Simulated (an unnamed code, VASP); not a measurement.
# Cross-check of C between VASP and the unnamed code

One calculation is typed for both programs; each brings its own data sets. How far apart do they land? The cell is taken from a series of runs on this material, whose earlier steps may have relaxed, scaled, displaced or heated it; both programs get it as it stands. Valence electrons are named where the data sets of a main pair hold unlike numbers.

Calculated with the unnamed code; plane waves, with VASP 6.6.1 beside it; PBEsol.

## Step 1: Set-up

The structure is trigonal, space group R-3m (No. 166). The conventional cell has a = 2.456 Å, b = 2.456 Å, c = 10.041 Å, α = 90.00°, β = 90.00°, γ = 120.00°. C has 3 C at 1.42 Å nearest.

## Step 2: unnamed code: single point, PBEsol

The unnamed code runs on its default PAW (the set named soft_2) files.

With cell and atoms fixed, the geometry can't cause a difference; cores, projectors, grids and the points listed under the comparison can.

Input file input.yaml:

```yaml
crystal:
  lattice:
    - [1.228028866, 0.709002796, 3.347011]
    - [-1.228028866, 0.709002796, 3.347011]
    - [0.0, -1.418005592, 3.347011]
  atoms:
    - { symbol: C, position: [0.833378671, 0.833378671, 0.833378671] }
    - { symbol: C, position: [0.166621329, 0.166621329, 0.166621329] }
hamiltonian:
  xc: pbesol
  pseudopotentials: { kind: paw }
kpoints:
  mp_grid: { grid: [14, 14, 14] }
scf:
  occupations: { method: gaussian, width: 0.02 }
  n_extra_bands: 4
output:
  forces: true
  stress: true
  eigenvalues: true
```

Started as:

```console
$ dft run input.yaml --threads 2 --pin off --max-ram 4608MiB --backend cpu --events-out ev --progress --plain --runs-dir out
```

Numbers of over 12 decimals in the logs are rounded to 6 here.

Output:

```text
basis.fft_grid_basis auto: the FFT boxes are laid along the combinations [[1, 0, -1], [0, 1, -1], [0, 0, 1]] of the cell's own vectors, 2.456, 2.456 and 3.635 Å long. The dense box has 18×18×25 points. Along the cell's own vectors, as sized, it would have 25×25×25, 1.93 times as many. Of the 12 symmetry operations that the crystal satisfies within crystal.symmetry.tolerance (time reversal apart; of a slab, those that [...]
scf.n_extra_bands = 4 over 4 filled bands (N_el = 8.0): the run solves 8 bands
Engine: dft, aarch64-unknown-linux-gnu
Pseudopotentials: kind: paw
Pseudopotential: C, paw, valence charge 4, recommended cutoff 420 eV (normal), C.paw
Functional definition: PBEsol
  exchange = pbesol_x
  correlation = pbesol_c
Crystal: 2 atoms, lattice volume = 17.485 Å³
Basis set: ecut = 420 eV, 329 PW (Γ), FFT grids on a1−a3, a2−a3, a3, exchange–correlation on 36×36×50 points (8 copies of the dense FFT grid, shifted against one another)
Bands: 8, of which v1, the nominal top of the filled ones, is band 4 counted from 1 (3 counted from 0)
Symmetry: 12 space group operations
Space group: R-3m (ITA 166), of the structure as read, at distance tolerance 2.6e-5 Å
k-points: 288 of 2744
Non-local potential: C, projectors of the file, l = 0: 2, l = 1: 2, l = 2: 1
PAW form: soft (Blöchl's): semilocal exchange-correlation on the pseudo side does not see the compensation charge
PAW frozen core: C, regenerated for the run's functional, and the local potential with it (the file was generated under x = pbe(κ = 0.804, μ = 0.219515), c = pbe(β = 0.066725))
PAW one-centre angular grid: C, 110 points (default); XC on 64 Gauss nodes
Initial density: superposition of atomic densities (neutral atoms: chi_scale 0, normalization atom), corrected by the library's trained network
Initial wavefunctions: pseudopotential atomic-orbital guess
Functional: x = pbesol(κ = 0.804, μ = 0.123457), c = pbesol(β = 0.046)
SCF iter   1: F=—  HF=-493.376595 eV  |F-HF|=—  |Δ(HF+E_count)|=         —  Δρ=3.47e-3  dr2=1.47e-3  ethr=1.77e-3  ⟨swp⟩=5.1  Hψ=15503  notcnv=0
preconditioner: auto → none  [insulator: Δε(μ)=0.659 eV  Ē_g=18.408 eV  σ=0.020 eV  W_gap=1.00  n_scr=2 (ndim 8)  ℏωp=25.1 eV  f_vac=0.001  D(μ)=0.00/eV (n_scr^D=0)  ε∞_Penn≈2.9]
SCF iter   2: F=—  HF=-493.376879 eV  |F-HF|=—  |Δ(HF+E_count)|=   2.85e-4  Δρ=1.47e-3  dr2=2.12e-4  ethr=1.84e-5  ⟨swp⟩=3.0  Hψ=6862  notcnv=0
SCF iter   3: F=—  HF=-493.376965 eV  |F-HF|=—  |Δ(HF+E_count)|=   8.63e-5  Δρ=2.06e-4  dr2=6.15e-6  ethr=2.66e-6  ⟨swp⟩=2.7  Hψ=4212  notcnv=0
SCF iter   4: F=—  HF=-493.376975 eV  |F-HF|=—  |Δ(HF+E_count)|=   9.71e-6  Δρ=4.12e-5  dr2=3.23e-7  ethr=7.68e-8  ⟨swp⟩=2.8  Hψ=3309  notcnv=0
iter 5 did not close the SCF: its close was put off for the readings that it lacked (scf_convergence_deferred on its scf_iter line)
SCF iter   5: F=-493.376975 eV  HF=-493.376975 eV  |F-HF|=3.43e-10  |Δ(HF+E_count)|=   3.12e-7  Δρ=2.98e-6  dr2=9.25e-10  ethr=4.04e-9  ⟨swp⟩=2.1  Hψ=3407  notcnv=0
SCF iter   6: F=-493.376975 eV  HF=-493.376975 eV  |F-HF|=2.32e-11  |Δ(HF+E_count)|=  3.31e-10  Δρ=6.90e-7  dr2=4.82e-11  ethr=1.16e-11  ⟨swp⟩=1.6  Hψ=7053  notcnv=0
the search or the solves at the SCF's close seem to have found levels that the self-consistency loop had missed (the run counts 1). By its estimate they hold under 1e-12 electrons; where the run keeps them, the occupations were computed again with them
SCF 1 converged in 6 iterations: F = -493.376975 eV  dr2 = 4.82e-11
  greatest PAW one-centre occupation: 0.673 electrons in one spin orbital (limit 2), on the C atom at site 1 (counted from 0), in its partial waves of l = 0
SCF converged after 6 iterations
Free energy (F): -493.376975 eV
Harris-Foulkes:  -493.376975 eV  (|F-HF|=2.32e-11)
Internal energy: -493.376975 eV  (E = F + TS)
E sigma→0 (E₀):  -493.376975 eV
Fermi energy:    7.076979 eV
--- Per-component energies (eV) ---
  E_band       = -17.118005
  E_kinetic    = 181.906689
  E_local      = -304.805634  (includes V_loc(G=0)·N_el)
  E_nonlocal   = 54.894917
  E_hartree    = 91.626592
  E_xc         = -95.286006
  E_vxc        = -118.439269  (∫ρ·V_xc dr)
  E_paw        = -190.982000  (= ΣΔE_a)
  E_vpaw       = -13.927812  (= ΣTr[D̂ρ^β])
  E_aug_tail   = 0.000017  (compensation charges beyond the density's cutoff)
  E_ewald      = -230.773752
  E_core_change = 0.042201  (= ΣΔE_core)
  E_smearing   = -0.000000  (= −TS)
  E_closure    = 0.000000  (closes the sum)
  Σ components = -493.376975   (vs F -493.376975, Δ=0.00e0)
--- Forces (eV/Å), atoms counted from 1 ---
  atom   1  C      0.00000000     0.00000000    -0.00098592
  atom   2  C      0.00000000    -0.00000000     0.00098592
  max |Σ_I F_I| component: 3.70e-17 eV/Å
--- Stress (GPa, compression-positive) ---
        1.295846      -0.000000      -0.000000
       -0.000000       1.295846      -0.000000
       -0.000000      -0.000000       1.469599
  P = ⅓ Tr σ = 1.3538 GPa (13.538 kbar)
--- Band table (eV; the first three rows and the last of 288) ---
  k-point 0: bands = ["-12.6985", "0.3811", "4.0481", "4.0481", "11.0361", "15.4429", "15.4429", "18.4986"]
  k-point 1: bands = ["-12.5743", "0.5070", "3.5621", "3.7913", "11.2126", "15.5071", "15.9636", "18.0650"]
  k-point 2: bands = ["-12.2029", "0.8829", "2.2857", "3.1542", "11.7410", "15.5382", "16.8892", "17.3818"]
  k-point 287: bands = ["-12.3847", "-1.6558", "4.0301", "4.0301", "15.3900", "15.3900", "17.3690", "18.7199"]
```

Run time: 3.4 s. Hardware: 2 threads of Arm Neoverse N1, shared host; peak memory 0.29 GiB.

The run ends at a pressure of 1.35 GPa, with forces up to 9.9e-4 eV/Å.

## Step 3: VASP: single point, PBEsol

The same cell, functional, mesh and smearing now go to VASP, with its own data sets.

Lines of VASP's logs that name or quote its potential files are left out.

Input file INCAR:

```
SYSTEM = C
PREC = Accurate
ENCUT = 670
EDIFF = 1E-06
NELM = 100
ISMEAR = 0
SIGMA = 0.02
LREAL = .FALSE.
ALGO = Normal
GGA = PS
NBANDS = 10
LORBIT = 11
LWAVE = .FALSE.
LCHARG = .FALSE.
KPAR = 2
ISIF = 2
```

Input file POSCAR:

```
C
1.0
    1.2280288660      0.7090027960      3.3470110000
   -1.2280288660      0.7090027960      3.3470110000
    0.0000000000     -1.4180055920      3.3470110000
C
2
Direct
    0.8333786710      0.8333786710      0.8333786710
    0.1666213290      0.1666213290      0.1666213290
```

Input file KPOINTS:

```
Automatic mesh
0
Gamma
14 14 14
0 0 0
```

PAW data sets: C_GW (PBE family, release 64).

Started as:

```console
$ mpirun -np 2 vasp_std
```

Output:

```text
[banner, memory and clock lines left out]
running    2 mpi-ranks, on    1 nodes
 distrk:  each k-point on    1 cores,    2 groups
 distr:  one band on    1 cores,    1 groups

 POSCAR found type information on POSCAR C
 POSCAR found :  1 types and       2 ions
|                                                                             |
|               ----> ADVICE to this user running VASP <----                  |
|                                                                             |
|     You enforced a specific xc type in the INCAR file but a different       |
|     [... a line on the potential file left out ...]
|     I HOPE YOU KNOW WHAT YOU ARE DOING!                                     |
|                                                                             |

 LDA part: xc-table for (Slater+PW92), standard interpolation
 POSCAR, INCAR and KPOINTS ok, starting setup
 FFT: planning ... GRIDC
 FFT: planning ... GRID_SOFT
 FFT: planning ... GRID
 WAVECAR not read
 entering main loop
       N       E                     dE             d eps       ncg     rms          rms(c)
DAV:   1     0.319989034355E+02    0.31999E+02   -0.51244E+03  5776   0.908E+02
DAV:   2    -0.189312796060E+02   -0.50930E+02   -0.46712E+02  7712   0.260E+02
DAV:   3    -0.205314348564E+02   -0.16002E+01   -0.15938E+01  7890   0.360E+01
DAV:   4    -0.205405896080E+02   -0.91548E-02   -0.91511E-02  7630   0.294E+00
DAV:   5    -0.205406362315E+02   -0.46623E-04   -0.46621E-04  7684   0.183E-01    0.554E+00
DAV:   6    -0.196143557435E+02    0.92628E+00   -0.84676E-01  8598   0.738E+00    0.289E+00
DAV:   7    -0.193174903840E+02    0.29687E+00   -0.86043E-01  8714   0.697E+00    0.476E-01
DAV:   8    -0.193187259476E+02   -0.12356E-02   -0.13026E-02  6560   0.125E+00    0.572E-02
DAV:   9    -0.193187306227E+02   -0.46751E-05   -0.27713E-04  7378   0.144E-01    0.230E-02
DAV:  10    -0.193187725815E+02   -0.41959E-04   -0.57985E-05  6550   0.622E-02    0.665E-03
DAV:  11    -0.193187736946E+02   -0.11131E-05   -0.54447E-06  7318   0.196E-02    0.148E-03
DAV:  12    -0.193187736446E+02    0.50088E-07   -0.31882E-07  4454   0.482E-03
   1 F= -.19318774E+02 E0= -.19318774E+02  d E =-.318327E-52
```

Parts of OUTCAR (step 3):

```text
ion  position               nearest neighbor table
   1  0.833  0.833  0.833-   2 1.42   2 1.42   2 1.42
   2  0.167  0.167  0.167-   1 1.42   1 1.42   1 1.42

  LATTYP: Found a trigonal (rhomboedric) cell.
 ALAT       =     3.6349996554
 COS(alpha) =     0.7717354876

 Subroutine GETGRP returns: Found 12 space group operations
 (whereof 12 operations were pure point group operations)

The static configuration has the point symmetry D_3d.

 Found    288 irreducible k-points:

   k-points           NKPTS =    288   k-points in BZ     NKDIM =    288   number of bands    NBANDS=     10

   dimension x,y,z NGX =    32 NGY =   32 NGZ =   32
   dimension x,y,z NGXF=    64 NGYF=   64 NGZF=   64

   ENCUT  =  670.0 eV  49.24 Ry    7.02 a.u.   7.67  7.67  7.67*2*pi/ulx,y,z

   NELECT =       8.0000    total number of electrons

 k-points in reciprocal lattice and weights: Automatic mesh
   0.00000000  0.00000000  0.00000000       0.000
   0.07142857  0.00000000 -0.00000000       0.002
   0.14285714  0.00000000  0.00000000       0.002
   0.21428571  0.00000000  0.00000000       0.002
   0.28571429  0.00000000 -0.00000000       0.002
   0.35714286  0.00000000 -0.00000000       0.002
   0.42857143  0.00000000  0.00000000       0.002
   0.50000000  0.00000000 -0.00000000       0.001
   0.07142857  0.07142857 -0.00000000       0.002
[...]
-0.42857143  0.50000000  0.42857143       0.002
   0.50000000  0.50000000  0.50000000       0.000

 average (electrostatic) potential at core
       1 -50.8085       2 -50.8085

 E-fermi :   4.6437

 k-point     1 :       0.0000    0.0000    0.0000
  band No.  band energies     occupation
      1     -15.0017      2.00000
      2      -1.9308      2.00000
      3       1.7509      2.00000
      4       1.7509      2.00000
      5       8.7356      0.00000
      6      13.1367      0.00000
      7      13.1367      0.00000
      8      16.1969      0.00000
      9      17.7159      0.00000
    ...

 k-point     2 :       0.0714    0.0000   -0.0000
  band No.  band energies     occupation
      1     -14.8775      2.00000
      2      -1.8050      2.00000
      3       1.2642      2.00000
      4       1.4940      2.00000
      5       8.9122      0.00000
      6      13.2013      0.00000
      7      13.6598      0.00000
      8      15.7621      0.00000
      9      17.9287      0.00000
    ...

 k-point     3 :       0.1429    0.0000    0.0000
  band No.  band energies     occupation
      1     -14.5062      2.00000
      2      -1.4292      2.00000
      3      -0.0131      2.00000
      4       0.8574      2.00000
      5       9.4410      0.00000
      6      13.2347      0.00000
      7      14.5847      0.00000
      8      15.0827      0.00000
      9      18.6034      0.00000
    ...

  Total        0.1487741      0.1487741      0.1500235      0.0000000      0.0000000      0.0000000
  in kB       13.6324255     13.6324255     13.7469086      0.0000000      0.0000000      0.0000000
  external PRESSURE =      13.6705865 kB  Pullay stress =       0.0000000 kB

  energy-cutoff  :      670.00
  volume of cell :       17.48
      direct lattice vectors                 reciprocal lattice vectors
     1.228028866  0.709002796  3.347011000     0.407156553  0.235071946  0.099591347
    -1.228028866  0.709002796  3.347011000    -0.407156553  0.235071946  0.099591347
     0.000000000 -1.418005592  3.347011000     0.000000000 -0.470143891  0.099591347

 POSITION                                       TOTAL-FORCE (eV/Angst)
 -----------------------------------------------------------------------------------
      0.00000      0.00000      8.36798         0.000000     -0.000000     -0.000727
      0.00000      0.00000      1.67305         0.000000      0.000000      0.000727
 -----------------------------------------------------------------------------------
    total drift:                               -0.000000      0.000000     -0.000000

  FREE ENERGIE OF THE ION-ELECTRON SYSTEM (eV)
  ---------------------------------------------------
  free  energy   TOTEN  =       -19.3187736446 eV

  energy  without entropy=      -19.3187736446  energy(sigma->0) =      -19.31877364

 total charge
# of ion       s       p       d       tot
------------------------------------------
    1        0.827   1.748   0.000   2.576
    2        0.827   1.748   0.000   2.576
--------------------------------------------------
tot          1.655   3.497   0.000   5.152

[... 3 further parts left out ...]
```

The gap is read at the computed k points alone, so it is an upper bound if they miss the band edges. The PAW data sets were made with PBE, which is usual practice but a small mismatch for other functionals.

## Step 4: Differences

Known differences besides the potentials themselves: the cutoff is 420 eV in the unnamed code and 670 eV in VASP; the unnamed code makes its cores anew for this functional, VASP keeps those of its PBE data sets; VASP leaves aspherical gradient terms in its spheres out (LASPH is not set), the unnamed code keeps them. Total energies have different zeros and are not compared.

The two programs side by side:

| quantity | unnamed code | VASP | difference |
| --- | --- | --- | --- |
| pressure (GPa) | 1.35 | 1.37 | -0.01 |
| pressure without the unnamed code's Pulay correction (GPa) | 0.80 | 1.37 | -0.57 |
| gap on the k mesh (eV) | 0.661 | 0.662 | -0.001 |

A gap on the mesh is an upper bound, since the band edges may lie between its points. The unnamed code's pressure holds a Pulay correction of 0.55 GPa; VASP's holds none.

## Step 5: Further runs

Further runs change the set-up of one program: the unnamed code's method, potentials or start, or VASP's data sets, cutoff or form of LDA. The table gives the unnamed code less VASP for each quantity, since a change that brings one quantity closer may part another.

| run | r.m.s. force difference (meV/Å) | pressure (GPa) | gap on the k mesh (eV) | pressure without the unnamed code's Pulay correction (GPa) |
| --- | --- | --- | --- | --- |
| as above | 0.15 | -0.013 | -7.1e-4 | -0.57 |
| VASP with the data sets C_h and a cutoff of 1190 eV | 0.12 | -0.11 | 3.9e-4 | -0.67 |

## Step 6: Results

```
difference in gap on the k mesh (single point, PBEsol) : -7.1e-4 eV
```

The difference in gap on the k mesh is -7.1e-4 eV (single point, PBEsol), within the 0.08 eV picked in this series as the mark of a large difference. Single point, PBEsol, VASP with the data sets C_h and a cutoff of 1190 eV: the difference in pressure goes from -0.013 to -0.11 GPa; the difference in gap on the k mesh goes from -7.1e-4 to 3.9e-4 eV. How closely two codes agree says nothing of how well the functional describes the real material.

## Correction: a gap that belongs to the k points

The gap of VASP's single point in step 3 is read on a 14×14×14 mesh. That only samples the bands. Where the band edges lie between the points the gap comes out too wide, and bands that touch or cross can seem to have a gap. VASP doesn't warn of that.

Below, "first run" is VASP's single point in step 3. The reruns are single points on the cell at which that run ended, with a narrow smearing, on meshes that are multiples of six and so hold the zone's halves and thirds. KPOINTS_OPT then adds 5×5×5 grids round the band edges found so far. The grids follow the edges, and get three times finer whenever they enclose them. Changes from the first run's INCAR to the rerun's:

```diff
-SIGMA = 0.02
+SIGMA = 0.01
```

The rerun's KPOINTS:

```
Automatic mesh
0
Gamma
30 30 30
0 0 0
```

The runs side by side ("none" means an overlap, or a gap under 0.02 eV):

| run | k mesh | extra k points | gap (eV) |
| --- | --- | --- | --- |
| first run | 14×14×14 | 0 | 0.662 |
| the same again | 14×14×14 | 0 | 0.662 |
| test | 24×24×24 | 0 | 0.590 |
| test | 30×30×30 | 0 | 0.384 |
| test | 30×30×30 | 125 | 0.154 |
| test | 30×30×30 | 125 | 0.027 |
| test | 30×30×30 | 125 | 0.027 |
| rerun | 30×30×30 | 250 | none |

The first run was on 2 MPI ranks of Intel Xeon 6975P-C (Granite Rapids), shared host. The later ones used another build of VASP 6.6.1, on AMD EPYC (Zen 3 and Zen 4) in virtual machines on shared hosts, so their times compare only roughly.

The gap of 0.662 eV came from the sampling. With PBEsol, this cell of C has none above 0.02 eV: its bands overlap, touch or nearly touch, so at this level it is a metal or semimetal for practical purposes. Where the text above gives it a gap or calls it not metallic, that holds for the sampled points alone. Any other gap in this study is an upper bound in the same way, and wasn't redone in this section.

[Lines on the potential files, build, host, timing and source positions are cut from VASP's logs without a mark.]

[Logs are printed without paths, hosts, clocks, repeated set-up lines and the standing remarks that a program may print on its own settings, such as how far it seeks lower states.]

[Hosts, paths, dates, database ids (printed as entryN), source tags and the programs' standing remarks are cut or masked in the printed files.]

[VASP runs that did not converge can be left out without a line of their own.]
